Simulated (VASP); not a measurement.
# BP (F-43m) in VASP: further runs

The runs below take BP through dielectric tensor, with r2SCAN.

All numbers are computed with VASP 6.6.1; they aren't measurements. Logs are shortened: lines on timing, memory, paths and dates and some standing lists are left out, and cuts for length are marked.

### Step 1. The cell of the first run

The structure is cubic, space group F-43m (No. 216). Conventional cell: a = 4.355 Å, b = 4.355 Å, c = 4.355 Å, α = 90.00°, β = 90.00°, γ = 90.00°. Within 2.5 Å of B (site symmetry -43m) lie 4 P at 1.89 Å. P (site symmetry -43m) has 4 B at 1.89 Å within 2.5 Å.

### Step 2. Dielectric tensor, r2SCAN (strain -4.0%)

INCAR reads:

```
SYSTEM = BP
PREC = Accurate
ENCUT = 520
EDIFF = 1E-8
ISMEAR = 0
SIGMA = 0.01
LREAL = .False.
LASPH = .True.
NELM = 100
ALGO = Normal
ISIF = 2
LWAVE = .False.
LCHARG = .False.
METAGGA = R2SCAN
LMIXTAU = .True.
LCALCEPS = .True.
```

KPOINTS reads:

```
regular mesh
0
Gamma
  8 8 8
  0 0 0
```

POSCAR reads:

```
BP
1.0
    0.0000000000      2.1775830422      2.1775830422
    2.1775830422      0.0000000000      2.1775830422
    2.1775830422      2.1775830422      0.0000000000
B P
1 1
Direct
    0.0000000000      0.0000000000      0.0000000000
    0.2500000000      0.2500000000      0.2500000000
```

Potentials or basis: VASP PAW PBE potentials, release 64 (B, P).

The run is started by

```console
$ cat potpaw_PBE.64/B/POTCAR potpaw_PBE.64/P/POTCAR > POTCAR
$ mpirun -np 1 vasp_std > vasp.out
```

OUTCAR:

```text
SYSTEM = BP
   PREC = Accurate
   ENCUT = 520
   EDIFF = 1E-8
   ISMEAR = 0
   LREAL = .False.
   LASPH = .True.
   NELM = 100
   ISIF = 2
   METAGGA = R2SCAN

 ion  position               nearest neighbor table
   1  0.000  0.000  0.000-   2 1.89   2 1.89   2 1.89   2 1.89
   2  0.250  0.250  0.250-   1 1.89   1 1.89   1 1.89   1 1.89

  LATTYP: Found a face centered cubic cell.
 ALAT       =     4.3551660844

  Lattice vectors:

 A1 = (   0.0000000000,   2.1775830422,   2.1775830422)
 A2 = (   2.1775830422,   0.0000000000,   2.1775830422)
 A3 = (   2.1775830422,   2.1775830422,   0.0000000000)

Analysis of symmetry for initial positions (statically):
=====================================================================
 Subroutine PRICEL returns:
 Original cell was already a primitive cell.

 Routine SETGRP: Setting up the symmetry group for a
 face centered cubic supercell.

 Subroutine GETGRP returns: Found 24 space group operations
 (whereof 24 operations were pure point group operations)
 out of a pool of 48 trial point group operations.

The static configuration has the point symmetry T_d .

Analysis of symmetry for dynamics (positions and initial velocities):
=====================================================================
 Subroutine PRICEL returns:
 Original cell was already a primitive cell.

 Routine SETGRP: Setting up the symmetry group for a
 face centered cubic supercell.

 Subroutine GETGRP returns: Found 24 space group operations
 (whereof 24 operations were pure point group operations)
 out of a pool of 48 trial point group operations.

The dynamic configuration has the point symmetry T_d .

 Subroutine INISYM returns: Found 24 space group operations
 (whereof 24 operations are pure point group operations),
 and found     1 'primitive' translations

----------------------------------------------------------------------------------------

                                     Primitive cell

  volume of cell :      20.6516

  direct lattice vectors                    reciprocal lattice vectors
     0.000000000  2.177583042  2.177583042    -0.229612369  0.229612369  0.229612369
     2.177583042  0.000000000  2.177583042     0.229612369 -0.229612369  0.229612369
     2.177583042  2.177583042  0.000000000     0.229612369  0.229612369 -0.229612369

  length of vectors
     3.079567471  3.079567471  3.079567471     0.397700288  0.397700288  0.397700288

  position of ions in fractional coordinates (direct lattice)
     0.000000000  0.000000000  0.000000000
     0.250000000  0.250000000  0.250000000

  ion indices of the primitive-cell ions
   primitive index   ion index
                 1           1
                 2           2

----------------------------------------------------------------------------------------

 KPOINTS: regular mesh

Automatic generation of k-mesh.
 Grid dimensions read from file:
 generate k-points for:    8    8    8

 Generating k-lattice:

  Cartesian coordinates                     Fractional coordinates (reciprocal lattice)
    -0.028701546  0.028701546  0.028701546     0.125000000  0.000000000  0.000000000
     0.028701546 -0.028701546  0.028701546     0.000000000  0.125000000  0.000000000
     0.028701546  0.028701546 -0.028701546     0.000000000  0.000000000  0.125000000

  Length of vectors
     0.049712536  0.049712536  0.049712536

  Shift w.r.t. Gamma in fractional coordinates (k-lattice)
     0.000000000  0.000000000  0.000000000

 Subroutine IBZKPT returns following result:
 ===========================================

 Found     29 irreducible k-points:

 Following reciprocal coordinates:
            Coordinates               Weight
  0.000000  0.000000  0.000000      1.000000
  0.125000  0.000000  0.000000      8.000000
  0.250000  0.000000  0.000000      8.000000
  0.375000  0.000000  0.000000      8.000000
  0.500000  0.000000  0.000000      4.000000
  0.125000  0.125000  0.000000      6.000000
[... 16 lines left out ...]
  0.500000  0.250000  0.125000     48.000000
 -0.375000  0.250000  0.125000     24.000000
 [... further k-points ...]
   k-points           NKPTS =     29   k-points in BZ     NKDIM =     29   number of bands    NBANDS=      8
   number of dos      NEDOS =    301   number of ions     NIONS =      2
   total plane-waves  NPLWV =  13824
   dimension x,y,z NGX =    24 NGY =   24 NGZ =   24
   dimension x,y,z NGXF=    48 NGYF=   48 NGZF=   48
   ions per type =               1   1
   NGX,Y,Z   is equivalent  to a cutoff of  12.96, 12.96, 12.96 a.u.
   NGXF,Y,Z  is equivalent  to a cutoff of  25.91, 25.91, 25.91 a.u.
 SYSTEM =  BP
   PREC   = accura    normal or accurate (medium, high low for compatibility)
   ISTART =      0    job   : 0-new  1-cont  2-samecut
   ICHARG =      2    charge: 1-file 2-atom 10-const
   ISPIN  =      1    spin polarized calculation?
   LNONCOLLINEAR =      F non collinear calculations
   LSORBIT =      F    spin-orbit coupling
   LASPH  =      T    aspherical Exc in radial PAW
   ENCUT  =  520.0 eV  38.22 Ry    6.18 a.u.   5.73  5.73  5.73*2*pi/ulx,y,z
   NELM   =    100;   NELMIN=  2; NELMDL= -5     # of ELM steps
   EDIFF  = 0.1E-07   stopping-criterion for ELM
   LREAL  =      F    real-space projection
   EDIFFG = 0.1E-06   stopping-criterion for IOM
   NSW    =      0    number of steps for IOM
   IBRION =     -1    ionic relax: 0-MD 1-quasi-New 2-CG
   NFREE  =      0    steps in history (QN), initial steepest desc. (CG)
   ISIF   =      2    stress and relaxation
   ISYM   =      2    0-nonsym 1-usesym 2-fastsym
   POTIM  = 0.5000    time-step for ionic-motion
   TEBEG  =    0.0;   TEEND  =   0.0 temperature during run
   PSTRESS=    0.0 pullay stress
   NELECT =       8.0000    total number of electrons
   NUPDOWN=      -1.0000    fix difference up-down
   EMIN   =  10.00;   EMAX   =-10.00  energy-range for DOS
   EFERMI =   0.00;   METHOD = LEGACY
   ISMEAR =     0;   SIGMA  =   0.01  broadening in eV -4-tet -1-fermi 0-gaus
   EFERMI_NEDOS =   21; number of points for ismear=-14 and -15
   IALGO  =     38    algorithm
   IMIX   =      4    mixing-type and parameters
     AMIX     =   0.40;   BMIX     =  1.00
     AMIX_MAG =   1.60;   BMIX_MAG =  1.00
  volume/ion in A,a.u.               =      10.33        69.68
  Fermi-wavevector in a.u.,A,eV,Ry     =   1.193402  2.255203 19.377531  1.424208
  Thomas-Fermi vector in A             =   2.329417
   LORBIT       =      0    0 simple, 1 ext, 2 COOP (PROOUT), +10 PAW based schemes
   METAGGA = R2SCAN    functional components
   LHFCALC =     F    Hartree Fock is set to
   AEXX    =    0.0000 exact exchange contribution
   IVDW    =     0    specifies the selected vdW correction
   LEPSILON=     F    determine dielectric tensor
   LRPA    =     F    only Hartree local field effects (RPA)
   LRPA       =     F
 non-spin polarized calculation
 Gauss-broadening in eV      SIGMA  =   0.01
  energy-cutoff  :      520.00
  volume of cell :       20.65
 maximum number of plane-waves:       568
   NGX = 11   NGY = 11   NGZ = 11

 number of electron       7.9999999 magnetization

 Free energy of the ion-electron system (eV)
  ---------------------------------------------------
  ext. energy  EPLUGINS =         0.00000000
  ---------------------------------------------------
  free energy    TOTEN  =       -17.11881546 eV

  energy without entropy =      -17.11881546  energy(sigma->0) =      -17.11881546

 E-fermi :   8.9760     XC(G=0): -12.0687

 val. band max:        8.9193328687   @ k =   0.0000   0.0000   0.0000
 cond. band min:   10000.0000000000   @ k =   0.0000   0.0000   0.0000
 fundamental gap:   9991.0806671313
 Fermi energy:         8.9760129392

 k-point     1 :       0.0000    0.0000    0.0000
  band No.  band energies     occupation
      1      -8.5207      2.00000
      2       8.9190      2.00000
      3       8.9191      2.00000
      4       8.9193      2.00000
      5   10000.0000      0.00000
      6   10000.0000      0.00000
      7   10000.0000      0.00000
      8   10000.0000      0.00000
[... 243 lines left out ...]
 k-point    24 :      -0.3750    0.2500    0.1250
  band No.  band energies     occupation
      1      -3.7333      2.00000
      2      -0.8187      2.00000
      3       3.7596      2.00000
      4       5.2566      2.00000
      5   10000.0000      0.00000
      6   10000.0000      0.00000
      7   10000.0000      0.00000
      8   10000.0000      0.00000

 [... further k-points ...]

------------------------ aborting loop because EDIFF is reached ----------------------------------------

            Ionic dipole moment: p[ion]=(     5.44396     5.44396     5.44396 ) |e| Angst

 Total electronic dipole moment: p[elc]=(     0.00030     0.00030     0.00898 ) |e| Angst

 MACROSCOPIC STATIC DIELECTRIC TENSOR (including local field effects)
 ------------------------------------------------------
           8.615055     0.000000     0.000000
          -0.000000     8.615055     0.000000
           0.000000     0.000000     8.615055
 ------------------------------------------------------

 PIEZOELECTRIC TENSOR (including local field effects) (e Angst)
          XX          YY          ZZ          XY          YZ          ZX
  --------------------------------------------------------------------------------
  x    -0.00000    -0.00000    -0.00000     0.00000     0.35918    -0.00000
  y     0.00000     0.00000     0.00000     0.00000     0.00000     0.35918
  z     0.00000     0.00000     0.00000     0.35918     0.00000     0.00000

 PIEZOELECTRIC TENSOR (including local field effects) (C/m^2)
          XX          YY          ZZ          XY          YZ          ZX
  --------------------------------------------------------------------------------
  x    -0.00000    -0.00000    -0.00000     0.00000     0.27866    -0.00000
  y     0.00000     0.00000     0.00000     0.00000     0.00000     0.27866
  z     0.00000     0.00000     0.00000     0.27866     0.00000     0.00000

 BORN EFFECTIVE CHARGES (including local field effects) (in |e|, cummulative output)
 ---------------------------------------------------------------------------------
 ion    1
    1    -0.86169    -0.00000     0.00000
    2    -0.00000    -0.86169    -0.00000
    3     0.00000    -0.00000    -0.86169
 ion    2
    1     0.86169    -0.00000    -0.00000
    2    -0.00000     0.86169    -0.00000
    3     0.00000    -0.00000     0.86169

  FORCE on cell =-STRESS in cart. coord.  units (eV):
  Direction    XX          YY          ZZ          XY          YZ          ZX
  --------------------------------------------------------------------------------------
  -------------------------------------------------------------------------------------
  Total        3.2719746      3.2719746      3.2719746     -0.0000000      0.0000000      0.0000000
  in kB      253.8436699    253.8436699    253.8436699     -0.0000000      0.0000000      0.0000000
  external PRESSURE =     253.8436699 kB  Pullay stress =       0.0000000 kB

 VOLUME and BASIS-vectors are now :
 -----------------------------------------------------------------------------
  energy-cutoff  :      520.00
  volume of cell :       20.65
      direct lattice vectors                 reciprocal lattice vectors
     0.000000000  2.177583042  2.177583042    -0.229612369  0.229612369  0.229612369
     2.177583042  0.000000000  2.177583042     0.229612369 -0.229612369  0.229612369
     2.177583042  2.177583042  0.000000000     0.229612369  0.229612369 -0.229612369

 POSITION                                       TOTAL-FORCE (eV/Angst)
 -----------------------------------------------------------------------------------
      0.00000      0.00000      0.00000         0.000000     -0.000000      0.000000
      1.08879      1.08879      1.08879        -0.000000      0.000000     -0.000000
 -----------------------------------------------------------------------------------
    total drift:                               -0.000000     -0.000000     -0.000000

  FREE ENERGIE OF THE ION-ELECTRON SYSTEM (eV)
  ---------------------------------------------------
  free  energy   TOTEN  =       -17.1188154628 eV

  energy  without entropy=      -17.1188154628  energy(sigma->0) =      -17.11881546
```

It took 6.1 min on 1 thread of Intel Xeon 6975P-C (Granite Rapids), shared host; peak memory 0.25 GiB.

What came out:

```yaml
Band_gap_on_the_k_mesh: 1.28 eV, indirect (least direct gap 3.87 eV)
Electronic_dielectric_tensor_diagonal: 8.62
Born_charges_mean_of_the_diagonal: B -0.86; P +0.86 e
```

Electronic dielectric tensor:
```
8.62 0.00 0.00
0.00 8.62 0.00
0.00 0.00 8.62
```

Born effective charge tensors (e):
atom 1, B
```
-0.86  0.00  0.00
 0.00 -0.86  0.00
 0.00  0.00 -0.86
```
atom 2, P
```
0.86 0.00 0.00
0.00 0.86 0.00
0.00 0.00 0.86
```

Dipole moments of the cell (e·Å, modulo the quantum; the electronic one includes what the last applied field induces): ionic 5.444, 5.444, 5.444; electronic 0.000, 0.000, 0.009

Caveat: the cell differs from its parent crystal (strain -4.0%); the PAW data sets were made with another functional, which shifts forces and pressure a little.

### Step 3. Dielectric tensor, r2SCAN (strain -3.0%)

INCAR reads:

```
ALGO = Normal
EDIFF = 1E-8
ENCUT = 520
ISIF = 2
ISMEAR = 0
LASPH = T
LCALCEPS = T
LCHARG = F
LMIXTAU = T
LREAL = F
LWAVE = F
METAGGA = R2SCAN
NELM = 60
PREC = Accurate
SIGMA = 0.01
```

KPOINTS reads:

```
k-points
0
Gamma
  8 8 8
```

POSCAR reads:

```
BP
1.0
    0.0000000000      2.2002661989      2.2002661989
    2.2002661989      0.0000000000      2.2002661989
    2.2002661989      2.2002661989      0.0000000000
B P
1 1
Direct
    0.0000000000      0.0000000000      0.0000000000
    0.2500000000      0.2500000000      0.2500000000
```

Potentials or basis: VASP PAW PBE potentials, release 64 (B, P).

The run is started by

```console
$ cat potpaw_PBE.64/B/POTCAR potpaw_PBE.64/P/POTCAR > POTCAR
$ mpirun -np 1 vasp_std > vasp.out
```

OUTCAR:

```text
EDIFF = 1E-8
   ENCUT = 520
   ISIF = 2
   ISMEAR = 0
   LASPH = T
   LREAL = F
   METAGGA = R2SCAN
   NELM = 60
   PREC = Accurate

 ion  position               nearest neighbor table
   1  0.000  0.000  0.000-   2 1.91   2 1.91   2 1.91   2 1.91
   2  0.250  0.250  0.250-   1 1.91   1 1.91   1 1.91   1 1.91

  LATTYP: Found a face centered cubic cell.
 ALAT       =     4.4005323978

  Lattice vectors:

 A1 = (   0.0000000000,   2.2002661989,   2.2002661989)
 A2 = (   2.2002661989,   0.0000000000,   2.2002661989)
[... 485 lines left out ...]
    2    -0.00000     0.75382    -0.00000
    3    -0.00000     0.00000     0.75382

  FORCE on cell =-STRESS in cart. coord.  units (eV):
  Direction    XX          YY          ZZ          XY          YZ          ZX
  --------------------------------------------------------------------------------------
  -------------------------------------------------------------------------------------
  Total        2.3585398      2.3585398      2.3585398      0.0000000     -0.0000000     -0.0000000
  in kB      177.3773314    177.3773314    177.3773314      0.0000000     -0.0000000     -0.0000000
  external PRESSURE =     177.3773314 kB  Pullay stress =       0.0000000 kB

 VOLUME and BASIS-vectors are now :
 -----------------------------------------------------------------------------
  energy-cutoff  :      520.00
  volume of cell :       21.30
      direct lattice vectors                 reciprocal lattice vectors
     0.000000000  2.200266199  2.200266199    -0.227245231  0.227245231  0.227245231
     2.200266199  0.000000000  2.200266199     0.227245231 -0.227245231  0.227245231
     2.200266199  2.200266199  0.000000000     0.227245231  0.227245231 -0.227245231

 POSITION                                       TOTAL-FORCE (eV/Angst)
 -----------------------------------------------------------------------------------
      0.00000      0.00000      0.00000         0.000000     -0.000000     -0.000000
      1.10013      1.10013      1.10013        -0.000000      0.000000      0.000000
 -----------------------------------------------------------------------------------
    total drift:                               -0.000000     -0.000000     -0.000000

  FREE ENERGIE OF THE ION-ELECTRON SYSTEM (eV)
  ---------------------------------------------------
  free  energy   TOTEN  =       -17.2066537411 eV

  energy  without entropy=      -17.2066537411  energy(sigma->0) =      -17.20665374
```

Run time: 5.9 min. Hardware: 1 thread of Intel Xeon 6975P-C (Granite Rapids), shared host; peak memory 0.25 GiB.

Results:

* Band gap on the k mesh: 1.35 eV, indirect (least direct gap 3.80 eV)
* Electronic dielectric tensor (diagonal): 8.61
* Born charges (mean of the diagonal): B -0.75; P +0.75 e

Levels at points of the mesh, in eV from the valence-band top:
| k point | band 1 | band 2 | band 3 | band 4 | band 5 | band 6 | band 7 | band 8 |
| --- | --- | --- | --- | --- | --- | --- | --- | --- |
| (0.00, 0.00, 0.00) | -17.14 | 0.00 | 0.00 | 0.00 | 3.80 | 3.80 | 3.80 | 9.53 |
| (0.50, 0.00, 0.00) | -13.27 | -10.20 | -1.98 | -1.98 | 4.74 | 5.09 | 5.09 | 11.27 |
| (0.50, 0.50, 0.00) | -11.46 | -9.63 | -4.70 | -4.70 | 1.35 | 1.83 | 13.99 | 13.99 |

Electronic dielectric tensor:
```
8.61 0.00 0.00
0.00 8.61 0.00
0.00 0.00 8.61
```

Born effective charge tensors (e):
atom 1, B
```
-0.75  0.00  0.00
 0.00 -0.75  0.00
 0.00  0.00 -0.75
```
atom 2, P
```
0.75 0.00 0.00
0.00 0.75 0.00
0.00 0.00 0.75
```

Dipole moments of the cell (e·Å, modulo the quantum; the electronic one includes what the last applied field induces): ionic 5.501, 5.501, 5.501; electronic 0.001, 0.001, 0.009

Caveat: the cell differs from its parent crystal (strain -3.0%); the PAW data sets were made with another functional, which shifts forces and pressure a little.

Where the log of VASP gives a gap of about 10000 eV, its empty bands hold a placeholder energy. The results here don't use that gap.

Refining the calculation:

There is a warning in the output of the VASP runs behind these results:

```
One or more components of EFIELD_PEAD are too large for comfort. In
all probability, you are too near to the onset of Zener tunneling.
Possible SOLUTIONS:
) Choose a smaller electric field.
) Use a less dense grid of k-points.
```

The finite field is too strong for this gap and k mesh. Near the onset of Zener tunnelling the polarised state is no longer stable, and the response needn't be linear. A weaker field also needs a tight EDIFF, as the signal shrinks with it.

The runs in the next table were repeated with the change shown and all else as before. The warning no longer appears.

| run | change | quantity | first run | second run |
| --- | --- | --- | --- | --- |
| BP, r2SCAN, 8×8×8 mesh, input cell of 10.65 Å³ per atom | EFIELD_PEAD default → 0.002 0.002 0.002 | electronic dielectric constant, mean of the diagonal | 8.61 | 8.53 |
| BP, r2SCAN, 8×8×8 mesh, input cell of 10.33 Å³ per atom | EFIELD_PEAD default → 0.002 0.002 0.002 | electronic dielectric constant, mean of the diagonal | 8.62 | 8.53 |

The weaker fields' signals are nearer the noise of the electronic convergence, so the differences are a guide to the uncertainty rather than corrections.

All runs used VASP 6.6.1, the later ones in a build with local bug fixes. The second runs took 252 s to 271 s each on one core of an Intel Xeon, on a shared host.
